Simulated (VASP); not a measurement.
# Mesh, vacuum, cutoff and functional for Ba(111), part 2 of 6

How far does the level below the vacuum of Ba(111) depend on the numerical settings, and how far on the functional?

VASP 6.6.1, plane waves and PAW; the level of theory is named at each step.

So far, highest filled level below the vacuum (eV): step 2 (the base run) 2.35.

## Step 3: Another mesh, mesh points along a 3, k-mesh 3×3×1

Level of this step: PBEsol; plane waves and PAW (Ba_sv) (VASP).

The mesh decides how well the Fermi level or the band edge is found.

INCAR reads:

```
SYSTEM = Ba
PREC = Normal
ENCUT = 350
EDIFF = 1E-06
NELM = 120
ISMEAR = 1
SIGMA = 0.1
LREAL = .FALSE.
ALGO = Normal
GGA = PS
NBANDS = 68
LORBIT = 11
LWAVE = .FALSE.
LCHARG = .FALSE.
NCORE = 4
IDIPOL = 3
LDIPOL = .TRUE.
DIPOL = 0.5 0.5 0.5
LVHAR = .TRUE.
LVACPOTAV = .TRUE.
```

POSCAR reads:

```
Ba
1.0
    7.0993520831      0.0000000000      0.0000000000
    3.5496760416      6.1482192544      0.0000000000
    0.0000000000      0.0000000000     32.4914917567
Ba
11
Direct
    0.6666666667      0.6666666667      0.2769955922
    0.0000000000      0.0000000000      0.3215964737
    0.3333333333      0.3333333333      0.3661973553
    0.6666666667      0.6666666667      0.4107982369
    0.0000000000      0.0000000000      0.4553991184
    0.3333333333      0.3333333333      0.5000000000
    0.6666666667      0.6666666667      0.5446008816
    0.0000000000      0.0000000000      0.5892017631
    0.3333333333      0.3333333333      0.6338026447
    0.6666666667      0.6666666667      0.6784035263
    0.0000000000      0.0000000000      0.7230044078
```

KPOINTS reads:

```
Automatic mesh
0
Gamma
3 3 1
0 0 0
```

Potentials, in the order of the species: Ba_sv (PBE family, release 64).

The run is started by

```sh
mpirun -np 4 vasp_std
```

The log of the run:

```text
[banner, memory and clock lines left out]
running    4 mpi-ranks, on    1 nodes
 distrk:  each k-point on    4 cores,    1 groups
 distr:  one band on    4 cores,    1 groups

 POSCAR found type information on POSCAR Ba
 POSCAR found :  1 types and      11 ions
 [... a notice as in an earlier step ...]

 LDA part: xc-table for (Slater+PW92), standard interpolation
 POSCAR, INCAR and KPOINTS ok, starting setup
 FFT: planning ... GRIDC
 FFT: planning ... GRID_SOFT
 FFT: planning ... GRID
 WAVECAR not read
 entering main loop
       N       E                     dE             d eps       ncg     rms          rms(c)
DAV:   1     0.975248136849E+03    0.97525E+03   -0.33738E+04   464   0.887E+02
DAV:   2     0.102244918573E+03   -0.87300E+03   -0.86176E+03   576   0.241E+02
DAV:   3    -0.166346649263E+02   -0.11888E+03   -0.11772E+03   560   0.947E+01
DAV:   4    -0.238812380133E+02   -0.72466E+01   -0.71366E+01   624   0.206E+01
DAV:   5    -0.241423874880E+02   -0.26115E+00   -0.25861E+00   632   0.449E+00    0.607E+00
DAV:   6    -0.242859095769E+02   -0.14352E+00   -0.25216E+01   600   0.107E+01    0.669E+00
DAV:   7    -0.213468097820E+02    0.29391E+01   -0.17601E+01   576   0.549E+00    0.322E+00
DAV:   8    -0.210660167513E+02    0.28079E+00   -0.31957E+00   524   0.291E+00    0.808E-01
DAV:   9    -0.210830185016E+02   -0.17002E-01   -0.35465E-01   544   0.814E-01    0.427E-01
DAV:  10    -0.210749808033E+02    0.80377E-02   -0.44845E-02   560   0.377E-01    0.226E-01
DAV:  11    -0.210669662587E+02    0.80145E-02   -0.22473E-02   536   0.222E-01    0.128E-01
DAV:  12    -0.210679470101E+02   -0.98075E-03   -0.50319E-03   592   0.110E-01    0.765E-02
DAV:  13    -0.210722238034E+02   -0.42768E-02   -0.31184E-03   504   0.101E-01    0.427E-02
DAV:  14    -0.210744134049E+02   -0.21896E-02   -0.13430E-03   536   0.513E-02    0.360E-02
DAV:  15    -0.210763203988E+02   -0.19070E-02   -0.96573E-04   520   0.531E-02    0.173E-02
DAV:  16    -0.210769760342E+02   -0.65564E-03   -0.36526E-04   552   0.224E-02    0.106E-02
DAV:  17    -0.210771495705E+02   -0.17354E-03   -0.57009E-05   448   0.122E-02    0.737E-03
DAV:  18    -0.210772623170E+02   -0.11275E-03   -0.52085E-05   432   0.109E-02    0.286E-03
DAV:  19    -0.210772910524E+02   -0.28735E-04   -0.10090E-05   424   0.513E-03    0.163E-03
DAV:  20    -0.210773039587E+02   -0.12906E-04   -0.68140E-06   360   0.318E-03    0.655E-04
DAV:  21    -0.210773077913E+02   -0.38326E-05   -0.83645E-07   376   0.113E-03    0.459E-04
DAV:  22    -0.210773151298E+02   -0.73385E-05   -0.10539E-06   344   0.111E-03    0.349E-04
DAV:  23    -0.210773188951E+02   -0.37653E-05   -0.14290E-07   328   0.497E-04    0.239E-04
DAV:  24    -0.210773237833E+02   -0.48882E-05   -0.40408E-07   328   0.567E-04    0.140E-04
DAV:  25    -0.210773250792E+02   -0.12959E-05   -0.63457E-08   296   0.294E-04    0.866E-05
DAV:  26    -0.210773257635E+02   -0.68428E-06   -0.51703E-08   304   0.227E-04
 [... a notice as in an earlier step ...]

   1 F= -.21077326E+02 E0= -.21078961E+02  d E =0.490576E-02
```

Run time: 50 s. Hardware: 4 MPI ranks of Intel Xeon Platinum 8375C at 2.90GHz (Ice Lake), shared host; peak memory 0.88 GiB; 3.3 min of CPU time.

OUTCAR, selected parts (step 3):

```text
 Found      3 irreducible k-points:

   k-points           NKPTS =      3   k-points in BZ     NKDIM =      3   number of bands    NBANDS=     68

   NELECT =     110.0000    total number of electrons

 E-fermi :  -0.3551

 k-point     1 :       0.0000    0.0000    0.0000
  band No.  band energies     occupation
    ...
     49      -0.8139      2.00000
     50      -0.8139      2.00000
     51      -0.5832      2.00584
     52      -0.5675      2.01053
     53      -0.5675      2.01053
     54      -0.2141     -0.06277
     55      -0.2141     -0.06277
     56      -0.1641     -0.02115
     57      -0.1348     -0.00785
     58      -0.0642     -0.00031
    ...

 k-point     2 :       0.3333   -0.0000    0.0000
  band No.  band energies     occupation
    ...
     52      -0.7914      2.00000
     53      -0.6510      2.00024
     54      -0.5694      2.00981
     55      -0.4389      1.99810
     56      -0.3387      0.72650
     57      -0.2718      0.00398
     58      -0.2013     -0.05183
     59       0.0428     -0.00000
     60       0.0530     -0.00000
     61       0.1124     -0.00000
    ...

  Total       -3.1640986     -3.1640986     -3.2888638     -0.0000000      0.0000000      0.0000000
  in kB       -3.5745623     -3.5745623     -3.7155128     -0.0000000      0.0000000      0.0000000
  external PRESSURE =      -3.6215458 kB  Pullay stress =       0.0000000 kB

 POSITION                                       TOTAL-FORCE (eV/Angst)
 -----------------------------------------------------------------------------------
      7.09935      4.09881      9.00000        -0.000000      0.000000      0.081313
      0.00000      0.00000     10.44915         0.000000      0.000000      0.329131
      3.54968      2.04941     11.89830         0.000000     -0.000000     -0.137943
      7.09935      4.09881     13.34745         0.000000     -0.000000     -0.104335
      0.00000      0.00000     14.79660         0.000000      0.000000      0.028361
      3.54968      2.04941     16.24575         0.000000     -0.000000      0.000000
      7.09935      4.09881     17.69490        -0.000000     -0.000000     -0.028361
      0.00000      0.00000     19.14404        -0.000000     -0.000000      0.104335
      3.54968      2.04941     20.59319         0.000000     -0.000000      0.137943
      7.09935      4.09881     22.04234        -0.000000     -0.000000     -0.329131
      0.00000      0.00000     23.49149         0.000000     -0.000000     -0.081313
 -----------------------------------------------------------------------------------
    total drift:                               -0.000000     -0.000000      0.000351

  FREE ENERGIE OF THE ION-ELECTRON SYSTEM (eV)
  ---------------------------------------------------
  free  energy   TOTEN  =       -21.0773257635 eV

  energy  without entropy=      -21.0822315238  energy(sigma->0) =      -21.07896102

 vacuum level on the upper side and lower side of the slab         1.994         1.994

 total charge
# of ion       s       p       d       tot
------------------------------------------
    1        2.087   5.545   0.202   7.834
    2        2.070   5.544   0.255   7.869
    3        2.065   5.542   0.261   7.868
    4        2.064   5.538   0.279   7.880
    5        2.066   5.540   0.270   7.876
    6        2.066   5.540   0.272   7.878
    7        2.066   5.540   0.270   7.876
    8        2.064   5.538   0.279   7.880
    9        2.065   5.542   0.261   7.868
   10        2.070   5.544   0.255   7.869
   11        2.087   5.545   0.202   7.834
--------------------------------------------------
tot         22.769  60.957   2.805  86.531

[... 8 parts as in an earlier step ...]

[... 3 further parts left out ...]
```

This step gave:

| Item | Value |
| --- | --- |
| electronic cycles | 26 |
| free energy (TOTEN) | -21.08 eV |
| energy at zero smearing | -21.08 eV |
| Fermi energy | -0.3551 eV |
| vacuum levels | 1.994, 1.994 eV |
| work functions of the upper and lower face | 2.349, 2.349 eV |
| highest filled level below the vacuum | 2.349 eV |

Force by atom:

```
atom  x (eV/Å)  y (eV/Å)  z (eV/Å)   size
 Ba1     0.000     0.000     0.081  0.081
 Ba2     0.000     0.000     0.329  0.329
 Ba3     0.000     0.000    -0.138  0.138
 Ba4     0.000     0.000    -0.104  0.104
 Ba5     0.000     0.000     0.028  0.028
 Ba6     0.000     0.000     0.000  0.000
 Ba7     0.000     0.000    -0.028  0.028
 Ba8     0.000     0.000     0.104  0.104
 Ba9     0.000     0.000     0.138  0.138
Ba10     0.000     0.000    -0.329  0.329
Ba11     0.000     0.000    -0.081  0.081
```

Against the base run its depth below the vacuum changes by -0.00 eV and the energy by -3.0 meV an atom.

## Step 4: Another mesh, mesh points along a 3, k-mesh 3×3×1 (run 2)

INCAR is that of step 3.

POSCAR is that of step 3.

KPOINTS is that of step 3.

The run is started by

```sh
mpirun -np 4 vasp_std
```

The log of the run:

```text
[... set-up lines as in an earlier step ...]
 entering main loop
       N       E                     dE             d eps       ncg     rms          rms(c)
[... 26 cycles as in an earlier step ...]
 [... a notice as in an earlier step ...]

   1 F= -.21077326E+02 E0= -.21078961E+02  d E =0.490576E-02
```

It took 55 s on 4 MPI ranks; peak memory 0.86 GiB; 3.6 min of CPU time.

OUTCAR, selected parts (step 4):

```text
[... 6 parts as in an earlier step ...]

[... 1 further part left out ...]
[key lines of the parts left out:]
E-fermi :  -0.3551
```

Against the base run its depth below the vacuum changes by -0.00 eV and the energy by -3.0 meV an atom.

## Step 5: Another mesh, mesh points along a 9, k-mesh 9×9×1

Changes to INCAR since step 4:

```diff
@@ -14,3 +14,3 @@
 LCHARG = .FALSE.
-NCORE = 4
+KPAR = 4
 IDIPOL = 3
```

POSCAR is that of step 4.

KPOINTS reads:

```
Automatic mesh
0
Gamma
9 9 1
0 0 0
```

The run is started by

```sh
mpirun -np 4 vasp_std
```

The log of the run:

```text
[banner, memory and clock lines left out]
running    4 mpi-ranks, on    1 nodes
[...]
[... a notice as in an earlier step ...]

 LDA part: xc-table for (Slater+PW92), standard interpolation
 POSCAR, INCAR and KPOINTS ok, starting setup
[...]
entering main loop
       N       E                     dE             d eps       ncg     rms          rms(c)
DAV:   1     0.978992179398E+03    0.97899E+03   -0.33696E+04  1864   0.886E+02
DAV:   2     0.106069613953E+03   -0.87292E+03   -0.86067E+03  2272   0.240E+02
DAV:   3    -0.167702047046E+02   -0.12284E+03   -0.12159E+03  2248   0.931E+01
DAV:   4    -0.238838555003E+02   -0.71137E+01   -0.70048E+01  2464   0.205E+01
[...]
DAV:  24    -0.210318641409E+02   -0.45552E-05   -0.29855E-07  1336   0.593E-04    0.150E-04
DAV:  25    -0.210318660912E+02   -0.19503E-05   -0.11171E-07  1256   0.371E-04    0.876E-05
DAV:  26    -0.210318663771E+02   -0.28591E-06   -0.32939E-08  1200   0.204E-04
 [... a notice as in an earlier step ...]

   1 F= -.21031866E+02 E0= -.21031768E+02  d E =-.296380E-03
```

Run time: 3.8 min. Hardware: 4 MPI ranks; peak memory 2.6 GiB; 15 min of CPU time.

Parts of OUTCAR (step 5):

```text
  Total       -3.2334241     -3.2334241     -3.4327478     -0.0000000      0.0000000      0.0000000
  in kB       -3.6528811     -3.6528811     -3.8780622     -0.0000000      0.0000000      0.0000000
  external PRESSURE =      -3.7279415 kB  Pullay stress =       0.0000000 kB

 POSITION                                       TOTAL-FORCE (eV/Angst)
 -----------------------------------------------------------------------------------
      7.09935      4.09881      9.00000         0.000000      0.000000      0.109685
      0.00000      0.00000     10.44915        -0.000000     -0.000000      0.326940
      3.54968      2.04941     11.89830         0.000000      0.000000     -0.147963
      7.09935      4.09881     13.34745        -0.000000     -0.000000     -0.126138
      0.00000      0.00000     14.79660        -0.000000     -0.000000      0.018475
      3.54968      2.04941     16.24575        -0.000000      0.000000     -0.000000
      7.09935      4.09881     17.69490         0.000000      0.000000     -0.018475
      0.00000      0.00000     19.14404         0.000000      0.000000      0.126138
      3.54968      2.04941     20.59319        -0.000000     -0.000000      0.147963
      7.09935      4.09881     22.04234         0.000000      0.000000     -0.326940
      0.00000      0.00000     23.49149        -0.000000      0.000000     -0.109685
 -----------------------------------------------------------------------------------
    total drift:                               -0.000000     -0.000000      0.000351

  FREE ENERGIE OF THE ION-ELECTRON SYSTEM (eV)
  ---------------------------------------------------
  free  energy   TOTEN  =       -21.0318663771 eV

  energy  without entropy=      -21.0315699968  energy(sigma->0) =      -21.03176758

[... 1 part as in an earlier step ...]

[... 2 further parts left out ...]
[key lines of the parts left out:]
E-fermi :  -0.3630
```

Against the base run its depth below the vacuum changes by +0.01 eV and the energy by +1.3 meV an atom.

## Step 6: Comparing the runs

Times are for 4 MPI ranks of Intel Xeon Platinum 8375C at 2.90GHz (Ice Lake), shared host. The runs compared:

```
no.  mesh points along a  highest filled level below the vacuum (eV)  energy at zero smearing (eV)     time  memory (GiB)
  1                    3                                       2.349                        -21.08     50 s          0.88
  2                    3                                       2.349                        -21.08     55 s          0.86
  3                    9                                       2.362                        -21.03  3.8 min           2.6
```

(Part 2 of 6 ends here.)

[Lines on the potential files, build, host, timing and source positions are cut from VASP's logs without a mark.]

[Logs are printed without paths, hosts, clocks, repeated set-up lines and the standing remarks that a program may print on its own settings, such as how far it seeks lower states.]

[Hosts, paths, dates, database ids (printed as entryN), source tags and the programs' standing remarks are cut or masked in the printed files.]

[Runs that stopped without an error message from VASP are left out.]

[In band tables of VASP the shares of atoms and orbitals are scaled to a sum of 1 inside the atoms' spheres.]
